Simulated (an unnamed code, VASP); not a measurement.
# Cross-check of W2N between VASP and the unnamed code, part 2 of 2

One calculation is typed for both programs; each brings its own data sets. How far apart do they land? Of the first pair: The structure shown is the start of the unnamed-code relaxation below; VASP solves that cell, so the two are compared at the walk's first step.

VASP 6.6.1 and the unnamed code.

So far. Step 6 (VASP: single point, PBE, relaxed cell, pair 2): The run ends at a pressure of -0.34 GPa, with forces up to 0.021 eV/Å.

**8. VASP: zone-centre phonons, PBE**

Level of this step: PBE, no spin polarisation; plane waves and PAW (N, W) (VASP).

Second derivatives magnify differences that forces hide, and they need a tight electronic threshold.

Contents of INCAR:

```
SYSTEM = W2N
PREC = Accurate
ENCUT = 600
EDIFF = 1E-08
NELM = 120
ISMEAR = 1
SIGMA = 0.2
LREAL = .FALSE.
ALGO = Normal
GGA = PE
NBANDS = 14
LASPH = .TRUE.
LORBIT = 11
LWAVE = .FALSE.
LCHARG = .FALSE.
ISIF = 2
LDIPOL = .TRUE.
IDIPOL = 3
DIPOL = 0.5 0.5 0.338
LVHAR = .TRUE.
IBRION = 8
GGA_COMPAT = .FALSE.
NELMDL = -8
KPAR = 2
```

Contents of POSCAR:

```
W2N
1.0
    2.6962834156      0.0000000000      0.0000000000
   -1.3481417078      2.3350499337      0.0000000000
    0.0000000000      0.0000000000     29.6237063742
N W
1 2
Direct
    0.0000000000      0.0000000000      0.3375674831
    0.3333333333      0.6666666667      0.3883806210
    0.6666666667      0.3333333333      0.2867543452
```

Contents of KPOINTS:

```
Automatic mesh
0
Gamma
18 18 1
0 0 0
```

Potentials, in the order of the species: N and W (PBE family, release 64).

Started as:

```sh
$ mpirun -np 2 vasp_std
```

Numbers of over 12 decimals in the logs are rounded to 6 here.

Output:

```text
[... set-up lines as in an earlier step ...]
 entering main loop
       N       E                     dE             d eps       ncg     rms          rms(c)
DAV:   1     0.130353623414E+03    0.13035E+03   -0.60675E+03  1036   0.966E+02
DAV:   2    -0.177068516759E+02   -0.14806E+03   -0.14023E+03  1834   0.203E+02
DAV:   3    -0.342623480447E+02   -0.16555E+02   -0.16176E+02  1448   0.826E+01
DAV:   4    -0.347843171093E+02   -0.52197E+00   -0.51566E+00  1436   0.168E+01
[...]
DAV:  26    -0.313853334488E+02   -0.10643E-06   -0.11227E-09   784   0.152E-04    0.579E-05
DAV:  27    -0.313853335107E+02   -0.61963E-07   -0.10063E-09   800   0.949E-05    0.338E-05
DAV:  28    -0.313853335197E+02   -0.90211E-08   -0.79152E-11   668   0.420E-05
   1 F= -.31385334E+02 E0= -.31385939E+02  d E =0.181707E-02
 Linear response reoptimize wavefunctions to high precision
DAV:   1    -0.313853335272E+02   -0.74908E-08   -0.42198E-11   824   0.296E-05
DAV:   2    -0.313853335272E+02    0.27285E-10    0.16755E-11   620   0.121E-05
 Linear response DOF=           4
 Linear response progress:
[...]
RMM:   9    -0.105452350449E+00    0.32220E-06   -0.99979E-08  8871   0.269E-04    0.658E-05
RMM:  10    -0.105452229097E+00    0.12135E-06    0.25866E-08  8444   0.103E-04    0.173E-05
RMM:  11    -0.105452231478E+00   -0.23812E-08    0.21241E-08  9031   0.346E-05    0.541E-06
 first order change of Fermi-energy   0.19658E-03
 force on displaced ion       2 direction 1 :  -4.462   0.001   0.000
 Linear response progress:
  Degree of freedom:   4/  4
       N       E                     dE             d eps       ncg     rms          rms(c)
RMM:   1    -0.198813687498E+00   -0.19881E+00    0.32209E-02  2799   0.306E+00
RMM:   2    -0.190943320645E+00    0.78704E-02   -0.18895E-02  1672   0.114E+00    0.871E-01
RMM:   3    -0.564782661265E+00   -0.37384E+00   -0.30096E-01  2226   0.229E+00    0.272E+00
RMM:   4    -0.153448148201E+00    0.41133E+00   -0.14683E-01  2005   0.169E+00    0.315E-01
[...]
RMM:  23    -0.153848610940E+00   -0.77764E-07   -0.22600E-09  1760   0.810E-06    0.516E-07
RMM:  24    -0.153848634784E+00   -0.23844E-07    0.60435E-09  1566   0.594E-06    0.263E-07
RMM:  25    -0.153848626010E+00    0.87739E-08   -0.14842E-09  1276   0.563E-06    0.121E-07
 first order change of Fermi-energy  -0.23987E+00
 force on displaced ion       2 direction 3 :   0.000  -0.000 -15.685
 Linear response finished
```

OUTCAR, selected parts (step 8):

```text
  Total        4.5601640      4.5601640     -0.0126609     -0.0000000      0.0000000     -0.0000000
  in kB       39.1732797     39.1732797     -0.1087614     -0.0000000      0.0000000     -0.0000000
  external PRESSURE =      26.0792660 kB  Pullay stress =       0.0000000 kB

 POSITION                                       TOTAL-FORCE (eV/Angst)
 -----------------------------------------------------------------------------------
      0.00000      0.00000     10.00000        -0.000000      0.000000     -0.000000
     -0.00000      1.55670     11.50527        -0.000000      0.000000      0.007240
      1.34814      0.77835      8.49473         0.000000     -0.000000     -0.007240
 -----------------------------------------------------------------------------------
    total drift:                               -0.000000      0.000000     -0.000007

[... 2 further parts left out ...]
```

**9. The unnamed code: zone-centre phonons, PBE**

The same cell, functional, mesh and smearing now go to the unnamed code, which takes its cutoff from its data sets.

The cell is taken from a series of runs on this material, whose earlier steps may have relaxed, scaled, displaced or heated it; both programs get it as it stands.

Contents of input.yaml:

```yaml
crystal:
  lattice:
    - [2.6962834156, 0.0, 0.0]
    - [-1.3481417078, 2.3350499337, 0.0]
    - [0.0, 0.0, 29.6237063742]
  atoms:
    - { symbol: "N", position: [0.0, 0.0, 0.3375674831] }
    - { symbol: W, position: [0.3333333333, 0.6666666667, 0.388380621] }
    - { symbol: W, position: [0.6666666667, 0.3333333333, 0.2867543452] }
  periodic: [true, true, false]
kpoints:
  mp_grid: { grid: [18, 18, 1] }
hamiltonian:
  xc: pbe
  pseudopotentials: { kind: paw, paw: { folder: soft_1 } }
scf:
  occupations: { method: methfessel_paxton, width: 0.2 }
output:
  eigenvalues: true
phonons:
  method: dfpt
```

Started as:

```sh
$ dft run input.yaml --threads 4 --pin off --max-ram 16384MiB --backend cpu --events-out ev --progress --plain --runs-dir out
```

Output:

```text
[...]
ASR residual: 4.174e-5 → 0.000e0 eV/Å²; symmetrization residual: 1.126e-5 eV/Å²
  The last average, over the group as it would stand without the narrowing to the FFT grids, took up to 3.788e-7 eV/Å² of the zone centre's force constants
  ASR residual per site (eV/Å²): 1.81e-5 4.17e-5 4.14e-5
  Γ frequencies (cm⁻¹): 0.00 0.00 0.00 89.22 89.22 166.50 351.71 351.71 541.52
  non-analytic LO–TO correction: not included (Born effective charges unavailable; polar crystals: no LO–TO splitting at Γ)
[key lines of the parts left out:]
SCF converged after 11 iterations
Free energy (F): -21152.814178 eV
Fermi energy:    -5.375452 eV
```

It took 81 s on 4 threads of Arm Neoverse V1, shared host; peak memory 1.3 GiB.

**10. Differences**

What differs besides the data sets and the points named for the pairs above, as far as they apply: the data sets hold 33 valence electrons in the unnamed code (on its PAW soft_1 files) and 17 in VASP; the cutoff is 420 eV in the unnamed code and 600 eV in VASP. Total energies have different zeros and are not compared.

The two programs side by side:

```tsv
quantity	unnamed code	VASP	difference
frequency 1 of the sorted lists (cm⁻¹)	0.0	-45.8	+45.8
```

That frequency is where the two lists differ most. Here are all the zone-centre modes by rising frequency (cm⁻¹; imaginary ones negative). Three are rigid translations and should lie at zero:

```tsv
program	modes
unnamed code	0.0, 0.0, 0.0, 89.2, 89.2, 166.5, 351.7, 351.7, 541.5
VASP	-45.8, 0.0, 0.0, 91.2, 91.2, 168.9, 364.6, 364.6, 502.7
```

Not compared: the zone-centre modes one by one (VASP has an acoustic mode far from zero). Where the cell holds vacuum, a pressure given here is an average over it and none of the material.

**11. Results**

| Quantity | Value |
| --- | --- |
| r.m.s. force difference (single point, PBE, start cell, pair 1) | 1.1 % of the r.m.s. force |
| r.m.s. force difference (single point, PBE, relaxed cell, pair 2) | 9.8 meV/Å |
| difference in frequency 1 of the sorted lists (zone-centre phonons, PBE) | 46 cm⁻¹ |

In words: The r.m.s. force difference is 9.8 meV/Å (single point, PBE, relaxed cell, pair 2), within the 12 meV/Å picked in this series as the mark of a large difference. The data sets hold unlike numbers of valence electrons (33 in the unnamed code and 17 in VASP), so part of the differences may come from the potentials. What causes the difference of the zone-centre phonons, PBE pair stays open here. 3 further pairs of this series are not shown here. How closely two codes agree says nothing of how well the functional describes the real material.

**Going back: the dipole correction in a response run**

The input of VASP's phonon run in step 8 combines linear response (IBRION = 8) with the dipole correction (LDIPOL). VASP doesn't warn of that, but in this version the combination can spoil the modes that move atoms along the normal. The modes show it: a free slab can be moved in any direction at no cost, so three of them must be zero, yet only two lie within 10 cm⁻¹ of zero.

The rerun leaves the dipole correction out. Changes to INCAR:

```diff
-LDIPOL = .TRUE.
-IDIPOL = 3
-DIPOL = 0.5 0.5 0.338
-LVHAR = .TRUE.
-KPAR = 2
+KPAR = 4
```

KPAR shares the k points among the ranks. The runs side by side:

| run | LDIPOL |
| --- | --- |
| first run | on |
| rerun | off |
| finite displacements | on |

The modes in cm⁻¹, with imaginary ones negative and each column sorted, so that a row need not be the same vibration throughout:

| no. | first run | rerun | finite displacements | unnamed code, unchanged |
| --- | --- | --- | --- | --- |
| 1 | -45.8 | -0.1 | 0.0 | 0.0 |
| 2 | 0.0 | 0.0 | 0.0 | 0.0 |
| 3 | 0.0 | 0.0 | 0.0 | 0.0 |
| 4 | 91.2 | 91.2 | 91.2 | 89.2 |
| 5 | 91.2 | 91.2 | 91.2 | 89.2 |
| 6 | 168.9 | 169.0 | 168.9 | 166.5 |
| 7 | 364.6 | 364.6 | 364.6 | 351.7 |
| 8 | 364.6 | 364.6 | 364.6 | 351.7 |
| 9 | 502.7 | 559.8 | 560.4 | 541.5 |

Finite displacements (IBRION = 6) are an independent check, and do work with the dipole correction. Row by row, the rerun and that check differ by at most 0.6 cm⁻¹. The first run was on 2 MPI ranks of Intel Xeon 6975P-C (Granite Rapids), shared host. The new runs used another build of VASP 6.6.1, on 4 MPI ranks of AMD EPYC (Zen 3) in a virtual machine, shared host.

Row by row, the first run and the rerun differ most at no. 1 (-45.8 against -0.1 cm⁻¹) and no. 9 (502.7 against 559.8 cm⁻¹). Row by row, the rerun and the unnamed code differ most at no. 7 (364.6 against 351.7 cm⁻¹), no. 8 (364.6 against 351.7 cm⁻¹) and no. 9 (559.8 against 541.5 cm⁻¹). The new values replace the first ones. The other numbers above are still those of the first settings.

[Lines on the potential files, build, host, timing and source positions are cut from VASP's logs without a mark.]

[Logs are printed without paths, hosts, clocks, repeated set-up lines and the standing remarks that a program may print on its own settings, such as how far it seeks lower states.]

[Hosts, paths, dates, database ids (printed as entryN), source tags and the programs' standing remarks are cut or masked in the printed files.]

[VASP runs that did not converge can be left out without a line of their own.]
